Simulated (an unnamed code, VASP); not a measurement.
## SiTe2: VASP beside the unnamed code

Aim: how closely do two programs agree when they are given the same cell, functional and k mesh? The cell is taken from a series of runs on this material, whose earlier steps may have relaxed, scaled, displaced or heated it; both programs get it as it stands.

Main program and level: unnamed code; plane waves, with VASP 6.6.1 beside it; PBE.

## 1. Set-up

The cell holds 3 atoms: 1 Si and 2 Te. Cell: a = 3.685 Å, b = 3.605 Å, c = 31.000 Å, α = 90.0°, β = 90.0°, γ = 120.7°. Vacuum lies along c.

Coordinates:

```xyz
3
Lattice="3.6854 0.0000 0.0000 -1.8427 3.0987 0.0000 0.0000 0.0000 31.0000" Properties=species:S:1:pos:R:3
Si    0.0000    2.0491   10.0000
Te    1.8427    1.0413   11.8885
Te    1.8427    1.0413    8.1115
```

## 2. VASP: zone-centre phonons, PBE

Second derivatives magnify differences that forces hide, and they need a tight electronic threshold.

Lines of VASP's logs that name or quote its potential files are left out.

File INCAR:

```
SYSTEM = SiTe2
PREC = Accurate
ENCUT = 500
EDIFF = 1E-08
NELM = 120
ISMEAR = 1
SIGMA = 0.2
LREAL = .FALSE.
ALGO = Normal
GGA = PE
NBANDS = 14
LORBIT = 11
LWAVE = .FALSE.
LCHARG = .FALSE.
ISIF = 2
LDIPOL = .TRUE.
IDIPOL = 3
DIPOL = 0.5 0.5 0.323
LVHAR = .TRUE.
IBRION = 8
LASPH = .TRUE.
GGA_COMPAT = .FALSE.
NELMDL = -8
KPAR = 2
```

File POSCAR:

```
SiTe2
1.0
    3.6853824772      0.0000000000      0.0000000000
   -1.8426912386      3.0986746096      0.0000000000
    0.0000000000      0.0000000000     31.0000000000
Si Te
1 2
Direct
    0.3306349752      0.6612699504      0.3225806452
    0.6680158457      0.3360316915      0.3835011921
    0.6680158457      0.3360316915      0.2616600983
```

File KPOINTS:

```
Automatic mesh
0
Gamma
15 15 1
0 0 0
```

The projector-augmented-wave data sets are Si and Te (PBE family, release 64).

Launch:

```sh
> mpirun -np 2 vasp_std
```

Numbers of over 12 decimals in the logs are rounded to 6 here.

Output:

```text
[banner, memory and clock lines left out]
running    2 mpi-ranks, on    1 nodes
 distrk:  each k-point on    1 cores,    2 groups
 distr:  one band on    1 cores,    1 groups

 POSCAR found type information on POSCAR SiTe
 POSCAR found :  2 types and       3 ions
 LDA part: xc-table for (Slater+PW92), standard interpolation
 POSCAR, INCAR and KPOINTS ok, starting setup
 FFT: planning ... GRIDC
 FFT: planning ... GRID_SOFT
 FFT: planning ... GRID
 WAVECAR not read
 entering main loop
       N       E                     dE             d eps       ncg     rms          rms(c)
DAV:   1     0.101101023017E+03    0.10110E+03   -0.43138E+03  1792   0.739E+02
DAV:   2    -0.994986923025E+00   -0.10210E+03   -0.93962E+02  2914   0.121E+02
DAV:   3    -0.106057714909E+02   -0.96108E+01   -0.94485E+01  2436   0.464E+01
DAV:   4    -0.108803906199E+02   -0.27462E+00   -0.27405E+00  2416   0.973E+00
DAV:   5    -0.108896875160E+02   -0.92969E-02   -0.92963E-02  2842   0.191E+00
DAV:   6    -0.108898222581E+02   -0.13474E-03   -0.13474E-03  2598   0.180E-01
DAV:   7    -0.108898265625E+02   -0.43044E-05   -0.43043E-05  2906   0.318E-02
DAV:   8    -0.108898266412E+02   -0.78749E-07   -0.78348E-07  2622   0.327E-03    0.818E+00
DAV:   9    -0.108201935190E+02    0.69633E-01   -0.83300E-02  2266   0.211E+00    0.454E+00
DAV:  10    -0.108096091883E+02    0.10584E-01   -0.44865E-02  2436   0.122E+00    0.594E-01
DAV:  11    -0.108094036324E+02    0.20556E-03   -0.38031E-03  2368   0.389E-01    0.295E-01
DAV:  12    -0.108091644143E+02    0.23922E-03   -0.52362E-04  2626   0.137E-01    0.104E-01
DAV:  13    -0.108090605797E+02    0.10383E-03   -0.12161E-04  2380   0.612E-02    0.222E-02
DAV:  14    -0.108090745803E+02   -0.14001E-04   -0.23343E-05  2448   0.247E-02    0.184E-02
[...]
DAV:  21    -0.108093444972E+02   -0.40160E-05   -0.68124E-08  2198   0.806E-04    0.143E-04
DAV:  22    -0.108093462117E+02   -0.17145E-05   -0.20024E-08  2234   0.409E-04    0.225E-04
DAV:  23    -0.108093474064E+02   -0.11946E-05   -0.16140E-08  2144   0.330E-04    0.989E-05
DAV:  24    -0.108093479523E+02   -0.54596E-06   -0.42982E-09  1862   0.191E-04    0.461E-05
DAV:  25    -0.108093482027E+02   -0.25042E-06   -0.10431E-09  1588   0.114E-04    0.511E-05
DAV:  26    -0.108093482365E+02   -0.33752E-07    0.44693E-10  1708   0.404E-05    0.245E-05
DAV:  27    -0.108093482621E+02   -0.25663E-07    0.51928E-10  1372   0.324E-05    0.761E-06
DAV:  28    -0.108093482656E+02   -0.34771E-08    0.61038E-10  1562   0.139E-05
   1 F= -.10809348E+02 E0= -.10810599E+02  d E =0.375166E-02
 Linear response reoptimize wavefunctions to high precision
DAV:   1    -0.108093482664E+02   -0.75829E-09    0.61935E-10  1630   0.637E-06
DAV:   2    -0.108093482664E+02   -0.86402E-11    0.62189E-10  1496   0.293E-06
 Linear response DOF=           6
 Linear response progress:
  Degree of freedom:   1/  6
       N       E                     dE             d eps       ncg     rms          rms(c)
RMM:   1    -0.165525423083E-01   -0.16553E-01    0.58367E-03  7341   0.735E-01
RMM:   2    -0.149373539204E-01    0.16152E-02   -0.10605E-03  5045   0.180E-01    0.654E-02
RMM:   3    -0.149264757483E-01    0.10878E-04   -0.46273E-05  5038   0.422E-02    0.374E-02
RMM:   4    -0.149337333122E-01   -0.72576E-05   -0.15080E-05  5094   0.245E-02    0.445E-03
RMM:   5    -0.149273277930E-01    0.64055E-05   -0.85189E-07  5378   0.630E-03    0.175E-03
RMM:   6    -0.149225748167E-01    0.47530E-05   -0.81912E-08  5473   0.157E-03    0.546E-04
RMM:   7    -0.149228538450E-01   -0.27903E-06   -0.99073E-09  5484   0.575E-04    0.133E-04
RMM:   8    -0.149234206520E-01   -0.56681E-06   -0.60957E-09  5622   0.187E-04    0.322E-05
RMM:   9    -0.149233129288E-01    0.10772E-06   -0.16173E-09  5637   0.671E-05    0.136E-05
RMM:  10    -0.149232665560E-01    0.46373E-07    0.64667E-10  5788   0.199E-05    0.296E-06
RMM:  11    -0.149232724183E-01   -0.58623E-08   -0.77325E-11  5529   0.946E-06    0.785E-07
 first order change of Fermi-energy   0.35336E-04
 force on displaced ion       1 direction 1 :  -2.045   0.003   0.000
 Linear response progress:
  Degree of freedom:   2/  6
       N       E                     dE             d eps       ncg     rms          rms(c)
RMM:   1    -0.163046753032E-01   -0.16305E-01    0.34353E-03  4143   0.722E-01
RMM:   2    -0.146109760428E-01    0.16937E-02   -0.10425E-03  2839   0.177E-01    0.628E-02
RMM:   3    -0.145950347457E-01    0.15941E-04   -0.45670E-05  2845   0.417E-02    0.360E-02
RMM:   4    -0.145958414233E-01   -0.80668E-06   -0.15004E-05  2959   0.242E-02    0.435E-03
RMM:   5    -0.145890988343E-01    0.67426E-05   -0.86921E-07  3089   0.614E-03    0.172E-03
RMM:   6    -0.145843128713E-01    0.47860E-05   -0.78751E-08  3086   0.158E-03    0.523E-04
RMM:   7    -0.145843941298E-01   -0.81259E-07   -0.83349E-09  3111   0.550E-04    0.139E-04
RMM:   8    -0.145850113439E-01   -0.61721E-06   -0.36191E-09  3133   0.199E-04    0.401E-05
RMM:   9    -0.145849396248E-01    0.71719E-07   -0.27003E-09  3186   0.667E-05    0.154E-05
RMM:  10    -0.145848575748E-01    0.82050E-07   -0.64509E-10  3262   0.292E-05    0.614E-06
RMM:  11    -0.145848707602E-01   -0.13185E-07   -0.33315E-11  3300   0.173E-05    0.404E-06
RMM:  12    -0.145848707781E-01   -0.17970E-10    0.20890E-09  3291   0.221E-05    0.211E-06
[...]
RMM:  10    -0.294953198558E-01   -0.78978E-05   -0.47637E-07  3190   0.197E-03    0.523E-04
RMM:  11    -0.294996300834E-01   -0.43102E-05   -0.33015E-07  3265   0.155E-03    0.209E-04
RMM:  12    -0.295021855360E-01   -0.25555E-05   -0.31375E-07  3369   0.128E-03    0.150E-04
RMM:  13    -0.295018234504E-01    0.36209E-06   -0.55837E-08  3454   0.519E-04    0.106E-04
RMM:  14    -0.295012734447E-01    0.55001E-06   -0.11102E-07  3401   0.396E-04    0.324E-05
RMM:  15    -0.295006258170E-01    0.64763E-06   -0.58200E-08  3431   0.200E-04    0.388E-05
RMM:  16    -0.295001673779E-01    0.45844E-06    0.79716E-09  3428   0.101E-04    0.190E-05
RMM:  17    -0.294999027790E-01    0.26460E-06    0.12209E-09  3364   0.466E-05    0.285E-06
RMM:  18    -0.294998735764E-01    0.29203E-07   -0.28517E-09  3218   0.126E-05    0.250E-06
RMM:  19    -0.294998620708E-01    0.11506E-07    0.93247E-12  2987   0.797E-06    0.200E-06
RMM:  20    -0.294998732609E-01   -0.11190E-07   -0.84613E-10  2936   0.561E-06    0.867E-07
RMM:  21    -0.294999061112E-01   -0.32850E-07   -0.11238E-09  2566   0.300E-06    0.787E-07
RMM:  22    -0.294999189839E-01   -0.12873E-07   -0.24951E-10  2060   0.191E-06    0.306E-07
RMM:  23    -0.294999361387E-01   -0.17155E-07   -0.10857E-10  2497   0.249E-06    0.381E-07
RMM:  24    -0.294999372548E-01   -0.11161E-08   -0.38502E-11  1661   0.152E-06    0.301E-07
 first order change of Fermi-energy  -0.16235E-01
 force on displaced ion       1 direction 3 :   0.000  -0.000   2.314
 Linear response progress:
  Degree of freedom:   4/  6
       N       E                     dE             d eps       ncg     rms          rms(c)
RMM:   1    -0.387661097165E-01   -0.38766E-01    0.30205E-02  7457   0.983E-01
RMM:   2    -0.383899236725E-01    0.37619E-03   -0.16996E-03  5104   0.259E-01    0.466E-02
RMM:   3    -0.384137071460E-01   -0.23783E-04   -0.96891E-05  5121   0.596E-02    0.353E-02
RMM:   4    -0.384166294940E-01   -0.29223E-05   -0.86235E-06  5412   0.194E-02    0.200E-02
RMM:   5    -0.384262724662E-01   -0.96430E-05   -0.26870E-06  5215   0.115E-02    0.232E-03
RMM:   6    -0.384229032719E-01    0.33692E-05   -0.16555E-07  5608   0.293E-03    0.897E-04
RMM:   7    -0.384204696450E-01    0.24336E-05   -0.60189E-08  5529   0.793E-04    0.293E-04
RMM:   8    -0.384203365584E-01    0.13309E-06   -0.29307E-08  5658   0.253E-04    0.217E-04
RMM:   9    -0.384204870631E-01   -0.15050E-06   -0.64019E-08  5602   0.122E-04    0.658E-05
RMM:  10    -0.384206893092E-01   -0.20225E-06   -0.18358E-08  5793   0.498E-05    0.132E-05
RMM:  11    -0.384207024092E-01   -0.13100E-07    0.62333E-09  5669   0.198E-05    0.263E-06
RMM:  12    -0.384207104780E-01   -0.80687E-08   -0.70256E-09  5985   0.628E-06    0.114E-06
 first order change of Fermi-energy  -0.39528E-05
 force on displaced ion       2 direction 1 :  -1.038  -0.010   0.003
 Linear response progress:
  Degree of freedom:   5/  6
       N       E                     dE             d eps       ncg     rms          rms(c)
RMM:   1    -0.379201826381E-01   -0.37920E-01    0.27929E-02  4247   0.967E-01
RMM:   2    -0.375222883291E-01    0.39789E-03   -0.16384E-03  2897   0.253E-01    0.446E-02
RMM:   3    -0.375384430905E-01   -0.16155E-04   -0.90903E-05  2893   0.582E-02    0.335E-02
RMM:   4    -0.375354112863E-01    0.30318E-05   -0.39834E-06  3070   0.189E-02    0.198E-02
RMM:   5    -0.375427934515E-01   -0.73822E-05   -0.13381E-05  3186   0.124E-02    0.919E-03
RMM:   6    -0.375332732695E-01    0.95202E-05    0.43414E-06  3171   0.552E-03    0.169E-03
RMM:   7    -0.375292180470E-01    0.40552E-05    0.54955E-07  3142   0.167E-03    0.604E-04
RMM:   8    -0.375270512591E-01    0.21668E-05    0.15809E-07  3201   0.526E-04    0.196E-04
RMM:   9    -0.375269963380E-01    0.54921E-07    0.49151E-08  3256   0.161E-04    0.917E-05
RMM:  10    -0.375271955917E-01   -0.19925E-06    0.86471E-09  3172   0.705E-05    0.178E-05
RMM:  11    -0.375272262519E-01   -0.30660E-07    0.51663E-08  3262   0.277E-05    0.591E-06
RMM:  12    -0.375272141645E-01    0.12087E-07   -0.56427E-09  3277   0.139E-05    0.367E-06
RMM:  13    -0.375272189060E-01   -0.47415E-08   -0.42802E-08  3262   0.191E-05    0.192E-06
 first order change of Fermi-energy   0.70891E-02
 force on displaced ion       2 direction 2 :   0.000  -1.115   0.074
 Linear response progress:
  Degree of freedom:   6/  6
       N       E                     dE             d eps       ncg     rms          rms(c)
RMM:   1    -0.882083765315E-01   -0.88208E-01    0.23753E-01  5180   0.156E+00
RMM:   2    -0.850261683752E-01    0.31822E-02   -0.42958E-03  3075   0.539E-01    0.321E-01
RMM:   3    -0.952936230136E-01   -0.10267E-01   -0.17071E-02  3606   0.376E-01    0.486E-01
RMM:   4    -0.751716995960E-01    0.20122E-01   -0.47824E-03  3533   0.217E-01    0.658E-02
RMM:   5    -0.751066559855E-01    0.65044E-04   -0.29350E-04  3144   0.673E-02    0.218E-02
RMM:   6    -0.751642271057E-01   -0.57571E-04   -0.89708E-06  3152   0.171E-02    0.162E-02
RMM:   7    -0.752772019688E-01   -0.11297E-03   -0.84539E-06  3204   0.121E-02    0.288E-03
RMM:   8    -0.753031753141E-01   -0.25973E-04   -0.70730E-07  3321   0.349E-03    0.213E-03
RMM:   9    -0.753680886205E-01   -0.64913E-04   -0.19433E-06  3147   0.446E-03    0.912E-04
RMM:  10    -0.753750820011E-01   -0.69934E-05   -0.11657E-07  3248   0.108E-03    0.765E-04
RMM:  11    -0.754012653004E-01   -0.26183E-04   -0.11052E-06  3145   0.264E-03    0.378E-04
RMM:  12    -0.754032228646E-01   -0.19576E-05   -0.12884E-07  3369   0.562E-04    0.286E-04
RMM:  13    -0.754074960549E-01   -0.42732E-05   -0.27894E-07  3356   0.105E-03    0.143E-04
RMM:  14    -0.754076101292E-01   -0.11407E-06   -0.23423E-07  3464   0.362E-04    0.916E-05
RMM:  15    -0.754060098446E-01    0.16003E-05   -0.22408E-07  3407   0.645E-04    0.583E-05
RMM:  16    -0.754058238512E-01    0.18599E-06   -0.25856E-07  3374   0.879E-05    0.408E-05
RMM:  17    -0.754043523348E-01    0.14715E-05   -0.20577E-08  3444   0.160E-04    0.295E-05
RMM:  18    -0.754040939712E-01    0.25836E-06   -0.49939E-08  3489   0.581E-05    0.159E-05
RMM:  19    -0.754038741438E-01    0.21983E-06   -0.11028E-08  3329   0.280E-05    0.656E-06
RMM:  20    -0.754037600621E-01    0.11408E-06   -0.92791E-09  3357   0.150E-05    0.465E-06
RMM:  21    -0.754037572378E-01    0.28243E-08    0.43411E-09  3091   0.989E-06    0.243E-06
 first order change of Fermi-energy   0.52479E+00
 force on displaced ion       2 direction 3 :  -0.000   0.049  -6.540
 Linear response finished
```

Hardware: 2 MPI ranks of Intel Xeon Platinum 8488C (Sapphire Rapids), shared host.

OUTCAR, selected parts (step 2):

```text
ion  position               nearest neighbor table
   1  0.331  0.661  0.323-   2 2.82   3 2.82   2 2.82   3 2.82   2 2.82   3 2.82
   2  0.668  0.336  0.384-   1 2.82   1 2.82   1 2.82
   3  0.668  0.336  0.262-   1 2.82   1 2.82   1 2.82

  LATTYP: Found a base centered orthorhombic cell.
 ALAT       =     3.6853824772
 B/A-ratio  =     1.6816027258
 C/A-ratio  =     8.4116099731

 Subroutine GETGRP returns: Found  4 space group operations
 (whereof  2 operations were pure point group operations)

The static configuration has the point symmetry C_1h.
 The point group associated with its full space group is C_2v.

 Found     64 irreducible k-points:

   k-points           NKPTS =     64   k-points in BZ     NKDIM =     64   number of bands    NBANDS=     14

   dimension x,y,z NGX =    28 NGY =   28 NGZ =  240
   dimension x,y,z NGXF=    56 NGYF=   56 NGZF=  480

   ENCUT  =  500.0 eV  36.75 Ry    6.06 a.u.   6.72  6.57 56.52*2*pi/ulx,y,z

   NELECT =      16.0000    total number of electrons

 k-points in reciprocal lattice and weights: Automatic mesh
   0.00000000  0.00000000  0.00000000       0.004
   0.06666667  0.00000000  0.00000000       0.018
   0.13333333  0.00000000  0.00000000       0.018
   0.20000000  0.00000000  0.00000000       0.018
   0.26666667  0.00000000  0.00000000       0.018
   0.33333333  0.00000000  0.00000000       0.018
   0.40000000  0.00000000  0.00000000       0.018
   0.46666667  0.00000000  0.00000000       0.018
   0.00000000  0.06666667  0.00000000       0.009
[...]
0.00000000  0.46666667  0.00000000       0.009
   0.06666667  0.46666667  0.00000000       0.009

 dipolmoment           0.000000      0.000000     -0.000000 electrons x Angstroem

 average (electrostatic) potential at core
       1 -92.2285       2 -96.7669       3 -96.7669

  Total       -0.9073910     -0.7252490      0.0185119      0.0000000      0.0000000      0.0000000
  in kB       -4.1066228     -3.2822939      0.0837802      0.0000000      0.0000000      0.0000000
  external PRESSURE =      -2.4350455 kB  Pullay stress =       0.0000000 kB

  energy-cutoff  :      500.00
  volume of cell :      354.01
      direct lattice vectors                 reciprocal lattice vectors
     3.685382477  0.000000000  0.000000000     0.271342257  0.161359311  0.000000000
    -1.842691239  3.098674610  0.000000000     0.000000000  0.322718622  0.000000000
     0.000000000  0.000000000 31.000000000     0.000000000  0.000000000  0.032258065

 POSITION                                       TOTAL-FORCE (eV/Angst)
 -----------------------------------------------------------------------------------
      0.00000      2.04906     10.00000         0.000000      0.000186      0.000000
      1.84269      1.04125     11.88854        -0.000000     -0.000093      0.006071
      1.84269      1.04125      8.11146        -0.000000     -0.000093     -0.006071
 -----------------------------------------------------------------------------------
    total drift:                                0.000000     -0.000235     -0.000003

 Eigenvectors and eigenvalues of the dynamical matrix
 ----------------------------------------------------

   1 f  =    4.591046 THz    28.846393 2PiTHz  153.140814 cm-1    18.987033 meV
             X         Y         Z           dx          dy          dz
      0.000000  2.049060 10.000000     0.000000    0.947057    0.000000
      1.842691  1.041253 11.888537    -0.000000   -0.222045    0.047305
      1.842691  1.041253  8.111463    -0.000000   -0.222045   -0.047305

   2 f  =    4.465097 THz    28.055032 2PiTHz  148.939606 cm-1    18.466149 meV
             X         Y         Z           dx          dy          dz
      0.000000  2.049060 10.000000     0.000000   -0.000000    0.380498
      1.842691  1.041253 11.888537    -0.000000    0.003691   -0.653909
      1.842691  1.041253  8.111463    -0.000000   -0.003691   -0.653909

   3 f  =    4.444930 THz    27.928317 2PiTHz  148.266895 cm-1    18.382744 meV
             X         Y         Z           dx          dy          dz
      0.000000  2.049060 10.000000    -0.949043    0.000000    0.000000
      1.842691  1.041253 11.888537     0.222843   -0.000000   -0.000000
      1.842691  1.041253  8.111463     0.222843   -0.000000   -0.000000

   4 f  =    3.443352 THz    21.635221 2PiTHz  114.857872 cm-1    14.240555 meV
             X         Y         Z           dx          dy          dz
      0.000000  2.049060 10.000000    -0.000000    0.063555   -0.000000
      1.842691  1.041253 11.888537     0.000000   -0.014771   -0.705523
      1.842691  1.041253  8.111463    -0.000000   -0.014771    0.705523

   5 f  =    1.479365 THz     9.295123 2PiTHz   49.346299 cm-1     6.118159 meV
             X         Y         Z           dx          dy          dz
      0.000000  2.049060 10.000000    -0.000000    0.000000   -0.001891
      1.842691  1.041253 11.888537     0.000000   -0.707091   -0.004542
      1.842691  1.041253  8.111463    -0.000000    0.707091   -0.004542

   6 f  =    1.419467 THz     8.918776 2PiTHz   47.348332 cm-1     5.870442 meV
             X         Y         Z           dx          dy          dz
      0.000000  2.049060 10.000000    -0.000000   -0.000000   -0.000000
      1.842691  1.041253 11.888537     0.707107    0.000000    0.000000
      1.842691  1.041253  8.111463    -0.707107   -0.000000   -0.000000

   7 f/i=    0.000933 THz     0.005865 2PiTHz    0.031135 cm-1     0.003860 meV
             X         Y         Z           dx          dy          dz
      0.000000  2.049060 10.000000     0.000000    0.314713   -0.000000
      1.842691  1.041253 11.888537     0.000000    0.671176    0.000124
      1.842691  1.041253  8.111463     0.000000    0.671176   -0.000124

   8 f/i=    0.001322 THz     0.008304 2PiTHz    0.044086 cm-1     0.005466 meV
             X         Y         Z           dx          dy          dz
      0.000000  2.049060 10.000000     0.315148   -0.000000    0.000000
      1.842691  1.041253 11.888537     0.671074   -0.000000   -0.000000
      1.842691  1.041253  8.111463     0.671074   -0.000000    0.000000

   9 f/i=    5.188068 THz    32.597593 2PiTHz  173.055320 cm-1    21.456115 meV
             X         Y         Z           dx          dy          dz
      0.000000  2.049060 10.000000     0.000000    0.000000   -0.924780
      1.842691  1.041253 11.888537     0.000000    0.002965   -0.269040
      1.842691  1.041253  8.111463     0.000000   -0.002965   -0.269040

 ELASTIC MODULI CONTR FROM IONIC RELAXATION (kBar)
 Direction    XX          YY          ZZ          XY          YZ          ZX
 --------------------------------------------------------------------------------
 XX         -18.4691    -16.8601    -58.3567     -0.0000     -0.0000     -0.0000
 YY         -16.8601    -33.8063    -71.6532     -0.0000     -0.0000     -0.0000
 ZZ         -58.3567    -71.6532   -202.7354     -0.0000     -0.0000     -0.0000
 XY          -0.0000     -0.0000     -0.0000    -21.6869     -0.0000      0.0000
 YZ          -0.0000     -0.0000     -0.0000     -0.0000     -0.0215      0.0000
 ZX          -0.0000     -0.0000     -0.0000      0.0000      0.0000    -65.9482
 --------------------------------------------------------------------------------

 vacuum level on the upper side and lower side of the slab         2.616         2.616
```

Energies printed during the response cycles are not total energies of the cell.

## Going back: the dipole correction in a response run

The input of VASP's phonon run in step 2 combines linear response (IBRION = 8) with the dipole correction (LDIPOL). VASP doesn't warn of that, but in this version the combination can spoil the modes that move atoms along the normal. The modes show it: a free slab can be moved in any direction at no cost, so three of them must be zero, yet only two lie within 10 cm⁻¹ of zero.

The rerun leaves the dipole correction out. Changes to INCAR:

```diff
-LDIPOL = .TRUE.
-IDIPOL = 3
-DIPOL = 0.5 0.5 0.323
-LVHAR = .TRUE.
-KPAR = 2
+KPAR = 8
```

KPAR shares the k points among the ranks. The runs of the test:

| run | LDIPOL |
| --- | --- |
| first run | on |
| rerun | off |
| finite displacements | on |

The modes in cm⁻¹, with imaginary ones negative and each column sorted, so that a row need not be the same vibration throughout:

| no. | first run | rerun | finite displacements |
| --- | --- | --- | --- |
| 1 | -173.1 | 0.0 | 0.0 |
| 2 | 0.0 | 0.0 | 0.0 |
| 3 | 0.0 | 0.0 | 0.0 |
| 4 | 47.3 | 47.3 | 45.5 |
| 5 | 49.3 | 49.3 | 45.6 |
| 6 | 114.9 | 114.9 | 114.9 |
| 7 | 148.3 | 134.9 | 133.7 |
| 8 | 148.9 | 148.3 | 148.3 |
| 9 | 153.1 | 153.1 | 153.1 |

Finite displacements (IBRION = 6) are an independent check, and do work with the dipole correction. Row by row, the rerun and that check differ by at most 3.8 cm⁻¹. Differences are taken before rounding. The first run was on 2 MPI ranks of Intel Xeon Platinum 8488C (Sapphire Rapids), shared host. The new runs used another build of VASP 6.6.1, on 8 MPI ranks of AMD EPYC (Zen 4) in a virtual machine, shared host.

Row by row, the first run and the rerun differ most at no. 1 (-173.1 against 0.0 cm⁻¹) and no. 7 (148.3 against 134.9 cm⁻¹). These values supersede the first ones. Other numbers and conclusions above still rest on the first settings, and may be off too.

[end of part 1 of 2]

[Lines on the potential files, build, host, timing and source positions are cut from VASP's logs without a mark.]

[Logs are printed without paths, hosts, clocks, repeated set-up lines and the standing remarks that a program may print on its own settings, such as how far it seeks lower states.]

[Hosts, paths, dates, database ids (printed as entryN), source tags and the programs' standing remarks are cut or masked in the printed files.]

[VASP runs that did not converge can be left out without a line of their own.]
